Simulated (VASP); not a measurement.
# GaN (Fm-3m) in VASP: further runs

Runs on GaN. Level: PBE. Tasks: G0W0 quasiparticle levels.

Program: VASP 6.6.1. These are calculated values, not measurements. Logs are shortened: lines on timing, memory, paths and dates and some standing lists are left out, and cuts for length are marked.

### 1 The cell of the first run

Symmetry: Fm-3m, No. 225, cubic system. The conventional cell has a = 4.217 Å, b = 4.217 Å, c = 4.217 Å, α = 90.00°, β = 90.00°, γ = 90.00°. Ga (site symmetry m-3m) has 6 N at 2.11 Å within 2.8 Å. Within 2.8 Å of N (site symmetry m-3m) lie 6 Ga at 2.11 Å.

### 2 G0W0 quasiparticle levels, PBE

The input, POSCAR:

```
GaN
1.0
    0.0000000000      2.1085153689      2.1085153689
    2.1085153689      0.0000000000      2.1085153689
    2.1085153689      2.1085153689      0.0000000000
Ga N
1 1
Direct
    0.5000000000      0.5000000000      0.5000000000
    0.0000000000      0.0000000000      0.0000000000
```

The input, INCAR.step1:

```
SYSTEM = GaN
PREC = Accurate
ENCUT = 500
EDIFF = 1E-8
ISMEAR = 0
SIGMA = 0.01
LREAL = .FALSE.
LASPH = .TRUE.
NELM = 60
ALGO = Normal
LWAVE = .TRUE.
LCHARG = .FALSE.
GGA = PE
```

The input, INCAR.step2:

```
SYSTEM = GaN
PREC = Accurate
ENCUT = 500
EDIFF = 1E-8
ISMEAR = 0
SIGMA = 0.01
LREAL = .FALSE.
LASPH = .TRUE.
NELM = 1
ALGO = Exact
LWAVE = .TRUE.
LCHARG = .FALSE.
GGA = PE
NBANDS = 99
LOPTICS = .TRUE.
ISTART = 1
```

The input, INCAR.step3:

```
SYSTEM = GaN
PREC = Accurate
ENCUT = 500
EDIFF = 1E-8
ISMEAR = 0
SIGMA = 0.01
LREAL = .FALSE.
LASPH = .TRUE.
ALGO = EVGW0
LWAVE = .FALSE.
LCHARG = .FALSE.
GGA = PE
NELMGW = 1
NBANDS = 99
ENCUTGW = 60.0
NOMEGA = 48
PRECFOCK = Fast
ISTART = 1
NBANDSGW = 17
```

The input, KPOINTS:

```
regular mesh
0
G
  4 4 4
  0 0 0
```

Potentials or basis: VASP PAW PBE potentials, release 64 (Ga_d_GW, N_GW).

Run with:

```
$ cat potpaw_PBE.64/Ga_d_GW/POTCAR potpaw_PBE.64/N_GW/POTCAR > POTCAR
$ cp INCAR.step1 INCAR
$ mpirun -np 1 vasp_std > vasp.out
$ cp INCAR.step2 INCAR
$ mpirun -np 1 vasp_std > vasp.out
$ cp INCAR.step3 INCAR
$ mpirun -np 1 vasp_std > vasp.out
```

OUTCAR:

```text
SYSTEM = GaN
   PREC = Accurate
   ENCUT = 500
   EDIFF = 1E-8
   ISMEAR = 0
   LREAL = .FALSE.
   LASPH = .TRUE.
   GGA = PE
   NELMGW = 1
   ENCUTGW = 60.0
   PRECFOCK = Fast
   ISTART = 1

 ion  position               nearest neighbor table
   1  0.500  0.500  0.500-   2 2.11   2 2.11   2 2.11   2 2.11   2 2.11   2 2.11
   2  0.000  0.000  0.000-   1 2.11   1 2.11   1 2.11   1 2.11   1 2.11   1 2.11

  LATTYP: Found a face centered cubic cell.
 ALAT       =     4.2170307378

  Lattice vectors:

 A1 = (   0.0000000000,   2.1085153689,   2.1085153689)
 A2 = (   2.1085153689,   0.0000000000,   2.1085153689)
 A3 = (   2.1085153689,   2.1085153689,   0.0000000000)

Analysis of symmetry for initial positions (statically):
=====================================================================
 Subroutine PRICEL returns:
 Original cell was already a primitive cell.

 Routine SETGRP: Setting up the symmetry group for a
 face centered cubic supercell.

 Subroutine GETGRP returns: Found 48 space group operations
 (whereof 48 operations were pure point group operations)
 out of a pool of 48 trial point group operations.

The static configuration has the point symmetry O_h .

Analysis of symmetry for dynamics (positions and initial velocities):
=====================================================================
 Subroutine PRICEL returns:
 Original cell was already a primitive cell.

 Routine SETGRP: Setting up the symmetry group for a
 face centered cubic supercell.

 Subroutine GETGRP returns: Found 48 space group operations
 (whereof 48 operations were pure point group operations)
 out of a pool of 48 trial point group operations.

The dynamic configuration has the point symmetry O_h .

 Subroutine INISYM returns: Found 48 space group operations
 (whereof 48 operations are pure point group operations),
 and found     1 'primitive' translations

----------------------------------------------------------------------------------------

                                     Primitive cell

  volume of cell :      18.7482

  direct lattice vectors                    reciprocal lattice vectors
[... 46 lines left out ...]
  0.500000  0.000000  0.000000      4.000000
  0.250000  0.250000  0.000000      6.000000
  0.500000  0.250000  0.000000     24.000000
 -0.250000  0.250000  0.000000     12.000000
  0.500000  0.500000  0.000000      3.000000
 -0.250000  0.500000  0.250000      6.000000
   k-points           NKPTS =      8   k-points in BZ     NKDIM =     64   number of bands    NBANDS=     99
   number of dos      NEDOS =    301   number of ions     NIONS =      2
   total plane-waves  NPLWV =  13824
   dimension x,y,z NGX =    24 NGY =   24 NGZ =   24
   dimension x,y,z NGXF=    48 NGYF=   48 NGZF=   48
   ions per type =               1   1
   NGX,Y,Z   is equivalent  to a cutoff of  13.38, 13.38, 13.38 a.u.
   NGXF,Y,Z  is equivalent  to a cutoff of  26.76, 26.76, 26.76 a.u.
 SYSTEM =  GaN
   PREC   = accura    normal or accurate (medium, high low for compatibility)
   ISTART =      1    job   : 0-new  1-cont  2-samecut
   ICHARG =      0    charge: 1-file 2-atom 10-const
   ISPIN  =      1    spin polarized calculation?
   LNONCOLLINEAR =      F non collinear calculations
   LSORBIT =      F    spin-orbit coupling
   LASPH  =      T    aspherical Exc in radial PAW
   ENCUT  =  500.0 eV  36.75 Ry    6.06 a.u.   5.44  5.44  5.44*2*pi/ulx,y,z
   NELM   =     60;   NELMIN=  2; NELMDL=  0     # of ELM steps
   EDIFF  = 0.1E-07   stopping-criterion for ELM
   LREAL  =      F    real-space projection
   EDIFFG = 0.1E-06   stopping-criterion for IOM
   NSW    =      0    number of steps for IOM
   IBRION =     -1    ionic relax: 0-MD 1-quasi-New 2-CG
   NFREE  =      0    steps in history (QN), initial steepest desc. (CG)
   ISIF   =      0    stress and relaxation
   ISYM   =      3    0-nonsym 1-usesym 2-fastsym
   POTIM  = 0.5000    time-step for ionic-motion
   TEBEG  =    0.0;   TEEND  =   0.0 temperature during run
   PSTRESS=    0.0 pullay stress
   NELECT =      18.0000    total number of electrons
   NUPDOWN=      -1.0000    fix difference up-down
   EMIN   =  10.00;   EMAX   =-10.00  energy-range for DOS
   EFERMI =   0.00;   METHOD = LEGACY
   ISMEAR =     0;   SIGMA  =   0.01  broadening in eV -4-tet -1-fermi 0-gaus
   EFERMI_NEDOS =   21; number of points for ismear=-14 and -15
   IALGO  =     38    algorithm
   IMIX   =      4    mixing-type and parameters
     AMIX     =   0.40;   BMIX     =  1.00
     AMIX_MAG =   1.60;   BMIX_MAG =  1.00
  volume/ion in A,a.u.               =       9.37        63.26
  Fermi-wavevector in a.u.,A,eV,Ry     =   1.615024  3.051952 35.488097  2.608302
  Thomas-Fermi vector in A             =   2.709838
   LORBIT       =      0    0 simple, 1 ext, 2 COOP (PROOUT), +10 PAW based schemes
   GGA     = PE    functional components
   LHFCALC =     T    Hartree Fock is set to
   PRECFOCK=fast      Normal, Fast or Accurate (Low or Medium for compatibility)
   ENCUT4O =  -1.0   cutoff for four orbital integrals eV
   NKREDX  =     1    reduce k-point grid by
   NKREDY  =     1    reduce k-point grid by
   NKREDZ  =     1    reduce k-point grid by
   AEXX    =    1.0000 exact exchange contribution
   HFSCREEN=    0.0000 screening length (either q_TF or 0.3 A-1)
   HFSCREENC=   0.0000 screening length for correlation (either q_TF or 0.3 A-1)
   ENCUTFOCK=  -1.0 apply spherical cutoff to Coloumb kernel
   IVDW    =     0    specifies the selected vdW correction
   LEPSILON=     F    determine dielectric tensor
   LRPA    =     F    only Hartree local field effects (RPA)
   LRPAFORCE           =     F    calculate RPA forces
   ENCUTGW             =  60.0    cutoff for response function in eV
   ENCUTGWSOFT         =  48.0    soft cutoff for Coulomb kernel in GW response function in eV
   ENCUTLF             =  -1.0    cutoff for local field effects
   NELMGW              =     1    number of iterations in solving QP/BSE equation
   NELMHF              =     1    number of iterations in the inner HF iteration
   NKREDLFX            =     1    NKREDLFY  =   1   NKREDLFZ  =   1
 non-spin polarized calculation
 Gauss-broadening in eV      SIGMA  =   0.01
  energy-cutoff  :      500.00
  volume of cell :       18.75
 maximum number of plane-waves:       531
 NGX is ok and might be reduce to    24
  NGX = 12; NGY = 12; NGZ = 12
   NGX = 11   NGY = 11   NGZ = 11
 maximum number of plane-waves:        22
 NGX is ok and might be reduce to    10

 QP shifts <psi_nk| G(iteration)W_0 |psi_nk>: iteration 1
 for sc-GW calculations column KS-energies equals QP-energies in previous step
 and V_xc(KS)=  KS-energies - (<T + V_ion + V_H > + <T+V_H+V_ion>^1  + <V_x>^1)

 k-point   1 :       0.0000    0.0000    0.0000
  band No.  KS-energies  QP-energies   sigma(KS)   V_xc(KS)     V^pw_x(r,r')   Z            occupation Imag(sigma)

      1      -9.5544     -10.3926     -15.6925     -14.5245     -24.3765       0.7176       2.0000       1.3912
      2      -6.3393     -10.2104     -26.8852     -21.6467     -34.9668       0.7390       2.0000       0.2520
      3      -6.3393     -10.2104     -26.8852     -21.6467     -34.9668       0.7390       2.0000       0.2520
      4      -6.3393     -10.2104     -26.8852     -21.6467     -34.9668       0.7390       2.0000       0.2520
      5      -6.2413     -10.2404     -27.2504     -21.8506     -35.4549       0.7406       2.0000       0.3055
      6      -6.2413     -10.2404     -27.2504     -21.8506     -35.4549       0.7406       2.0000       0.3055
[... 143 lines left out ...]
      3      -6.3318     -10.1666     -26.7350     -21.5467     -34.8067       0.7391       2.0000       0.2622
      4      -6.3150     -10.2140     -26.9899     -21.7032     -35.2414       0.7375       2.0000       0.3268
      5      -6.0538      -9.9950     -27.2955     -21.9805     -35.3906       0.7415       2.0000       0.2471
      6      -3.4507      -5.5211     -22.6196     -19.8340     -30.3625       0.7432       2.0000       0.5566
[... 9 lines left out ...]
     16      35.0817      36.1981     -13.1008     -14.4328      -5.9185       0.8381       0.0000      -1.4171
     17      37.5524      38.8681     -12.7037     -14.2965      -4.6380       0.8261       0.0000      -1.8198
```

OUTCAR.step1:

```text
SYSTEM = GaN
   PREC = Accurate
   ENCUT = 500
   EDIFF = 1E-8
   ISMEAR = 0
   LREAL = .FALSE.
   LASPH = .TRUE.
[... 330 lines left out ...]
      2.10852      2.10852      2.10852        -0.000000      0.000000     -0.000000
      0.00000      0.00000      0.00000         0.000000     -0.000000      0.000000
 -----------------------------------------------------------------------------------
    total drift:                                0.000000     -0.000000      0.000000

  FREE ENERGIE OF THE ION-ELECTRON SYSTEM (eV)
  ---------------------------------------------------
  free  energy   TOTEN  =       -11.0528747440 eV

  energy  without entropy=      -11.0528747440  energy(sigma->0) =      -11.05287474
```

Run time: 80 s. Hardware: 1 thread of AMD EPYC 9R45 (Zen 5), shared host; peak memory 0.16 GiB.

What came out:

```yaml
Band_gap_on_the_k_mesh_mean-field_level: 0.72 eV, indirect (least direct gap 2.80 eV)
Quasiparticle_gap: 1.53 eV
Least_direct_quasiparticle_gap: 3.48 eV
```

Mean-field levels at points of the mesh, in eV from the valence-band top:
| k point | band 7 | band 8 | band 9 | band 10 | band 11 | band 12 |
| --- | --- | --- | --- | --- | --- | --- |
| (0.00, 0.00, 0.00) | -0.34 | -0.34 | -0.34 | 2.46 | 14.75 | 14.75 |
| (0.50, 0.00, 0.00) | -8.19 | 0.00 | 0.00 | 4.84 | 9.22 | 9.22 |
| (0.50, 0.50, 0.00) | -7.05 | -2.91 | -2.91 | 0.72 | 7.91 | 12.17 |

Caveat: the k points lie up to 0.65 Å⁻¹ apart; screening cutoff and mesh are small and nothing is extrapolated, so the quasiparticle values aren't converged. A k mesh can miss the band edges.

### 3 G0W0 quasiparticle levels, PBE

POSCAR is that of step 2.

The input, INCAR.step1:

```
PREC = Accurate
ENCUT = 500
EDIFF = 1E-8
ISMEAR = 0
SIGMA = 0.01
LREAL = False
LASPH = True
NELM = 60
ALGO = Normal
LWAVE = True
LCHARG = False
GGA = PE
```

The input, INCAR.step2:

```
PREC = Accurate
ENCUT = 500
EDIFF = 1E-8
ISMEAR = 0
SIGMA = 0.01
LREAL = False
LASPH = True
NELM = 1
ALGO = Exact
LWAVE = True
LCHARG = False
GGA = PE
NBANDS = 69
LOPTICS = True
ISTART = 1
```

The input, INCAR.step3:

```
PREC = Accurate
ENCUT = 500
EDIFF = 1E-8
ISMEAR = 0
SIGMA = 0.01
LREAL = False
LASPH = True
ALGO = EVGW0
LWAVE = False
LCHARG = False
GGA = PE
NELMGW = 1
NBANDS = 69
ENCUTGW = 80.0
NOMEGA = 48
PRECFOCK = Fast
ISTART = 1
NBANDSGW = 17
```

The input, KPOINTS:

```
regular mesh
0
Gamma
  4 4 4
```

Potentials or basis: VASP PAW PBE potentials, release 64 (Ga_d_GW, N_GW).

Run with:

```
$ cat potpaw_PBE.64/Ga_d_GW/POTCAR potpaw_PBE.64/N_GW/POTCAR > POTCAR
$ cp INCAR.step1 INCAR
$ mpirun -np 1 vasp_std > vasp.out
$ cp INCAR.step2 INCAR
$ mpirun -np 1 vasp_std > vasp.out
$ cp INCAR.step3 INCAR
$ mpirun -np 1 vasp_std > vasp.out
```

OUTCAR:

```text
PREC = Accurate
   ENCUT = 500
   EDIFF = 1E-8
   ISMEAR = 0
   LREAL = False
   LASPH = True
   GGA = PE
   NELMGW = 1
   ENCUTGW = 80.0
   PRECFOCK = Fast
   ISTART = 1

 ion  position               nearest neighbor table
   1  0.500  0.500  0.500-   2 2.11   2 2.11   2 2.11   2 2.11   2 2.11   2 2.11
   2  0.000  0.000  0.000-   1 2.11   1 2.11   1 2.11   1 2.11   1 2.11   1 2.11

  LATTYP: Found a face centered cubic cell.
 ALAT       =     4.2170307378

  Lattice vectors:

[... 155 lines left out ...]
   ENCUTLF             =  -1.0    cutoff for local field effects
   NELMGW              =     1    number of iterations in solving QP/BSE equation
   NELMHF              =     1    number of iterations in the inner HF iteration
   NKREDLFX            =     1    NKREDLFY  =   1   NKREDLFZ  =   1
 non-spin polarized calculation
 Gauss-broadening in eV      SIGMA  =   0.01
  energy-cutoff  :      500.00
  volume of cell :       18.75
 maximum number of plane-waves:       531
 NGX is ok and might be reduce to    24
  NGX = 12; NGY = 12; NGZ = 12
   NGX = 11   NGY = 11   NGZ = 11
 maximum number of plane-waves:        34
 NGX is ok and might be reduce to    10

 QP shifts <psi_nk| G(iteration)W_0 |psi_nk>: iteration 1
 for sc-GW calculations column KS-energies equals QP-energies in previous step
 and V_xc(KS)=  KS-energies - (<T + V_ion + V_H > + <T+V_H+V_ion>^1  + <V_x>^1)

 k-point   1 :       0.0000    0.0000    0.0000
  band No.  KS-energies  QP-energies   sigma(KS)   V_xc(KS)     V^pw_x(r,r')   Z            occupation Imag(sigma)

      1      -9.5544     -10.4168     -15.7338     -14.5245     -24.3765       0.7131       2.0000       1.3893
      2      -6.3393      -9.8074     -26.3476     -21.6467     -34.9668       0.7378       2.0000       0.2514
      3      -6.3393      -9.8074     -26.3476     -21.6467     -34.9668       0.7378       2.0000       0.2514
      4      -6.3393      -9.8074     -26.3476     -21.6467     -34.9668       0.7378       2.0000       0.2514
      5      -6.2413      -9.8109     -26.6825     -21.8506     -35.4549       0.7388       2.0000       0.2998
      6      -6.2413      -9.8109     -26.6825     -21.8506     -35.4549       0.7388       2.0000       0.2998
[... 143 lines left out ...]
      3      -6.3318      -9.7684     -26.2038     -21.5467     -34.8067       0.7379       2.0000       0.2606
      4      -6.3150      -9.8052     -26.4441     -21.7032     -35.2414       0.7362       2.0000       0.3222
      5      -6.0538      -9.5723     -26.7355     -21.9805     -35.3906       0.7400       2.0000       0.2461
      6      -3.4507      -5.3057     -22.3336     -19.8340     -30.3625       0.7421       2.0000       0.5845
[... 9 lines left out ...]
     16      35.0817      36.2002     -13.0907     -14.4328      -5.9185       0.8334       0.0000      -1.4229
     17      37.5524      38.8075     -12.7718     -14.2965      -4.6380       0.8232       0.0000      -1.8653
```

OUTCAR.step2:

```text
PREC = Accurate
   ENCUT = 500
   EDIFF = 1E-8
   ISMEAR = 0
   LREAL = False
[... 729 lines left out ...]
     0.00000    12.85736    12.85736    12.85736    -0.00000    -0.00000     0.00000
     1.62673    14.74164    14.74164    14.74164    -0.00000    -0.00000     0.00000
     3.25345    18.19110    18.19110    18.19110    -0.00000    -0.00000     0.00000
     4.88018    21.71233    21.71233    21.71233    -0.00000    -0.00000     0.00000
     6.50691     4.61176     4.61176     4.61176     0.00000    -0.00000     0.00000
     8.13364    -5.08162    -5.08162    -5.08162     0.00000     0.00000    -0.00000
[... 92 lines left out ...]
   159.41928     0.95545     0.95545     0.95545     0.00000     0.00000    -0.00000
   161.04600     0.95653     0.95653     0.95653     0.00000     0.00000    -0.00000
```

Wall time 35 s (1 thread of Intel Xeon 6975P-C, shared host); peak memory 0.18 GiB.

What came out:

```
Band gap on the k mesh, mean-field level : 0.72 eV, indirect (least direct gap 2.80 eV)
Quasiparticle gap                        : 1.53 eV
Least direct quasiparticle gap           : 3.64 eV
```

Caveat: the k points lie up to 0.65 Å⁻¹ apart; screening cutoff and mesh are small and nothing is extrapolated, so the quasiparticle values aren't converged. A k mesh can miss the band edges.

Checking the settings:

The output of the VASP runs behind these results holds a warning:

```
Automatic setting of frequency mesh for GW failed. Frequency mesh
properly not suitable for determining QP energies. Consider
increasing number of kpoints.
```

The frequency grid is too coarse. The warning speaks of k-points, but it appears when OMEGAMAX/NOMEGA is more than about half the Kohn–Sham gap, and a denser frequency grid ends it on the same k mesh.

Each run in the table below was done again with the change shown and all else as before, and then once more to test whether that is enough. The warning no longer appears.

| run | change | quantity | first run | second run | third run |
| --- | --- | --- | --- | --- | --- |
| GaN, PBE, 4×4×4 mesh, NBANDS 99, ENCUTGW 60 | NOMEGA 48 → 96, OMEGAMAX default → 30, then NOMEGA 192 | quasiparticle gap (eV) | 1.53 | 1.54 | 1.52 |
| GaN, PBE, 4×4×4 mesh, NBANDS 69, ENCUTGW 80 | NOMEGA 48 → 96, OMEGAMAX default → 30, then NOMEGA 192 | quasiparticle gap (eV) | 1.53 | 1.55 | 1.53 |

The first change moves the values by up to 0.02 eV, and the next by up to 0.02 eV, which is a guide to the uncertainty that this setting still leaves. The k mesh, the bands and the response cutoff are unchanged, so this says nothing about their convergence.

All runs used VASP 6.6.1, the later ones in a build with local bug fixes that don't change this comparison. The second runs took 35 s to 51 s each on one core of an Intel Xeon, on a shared host.
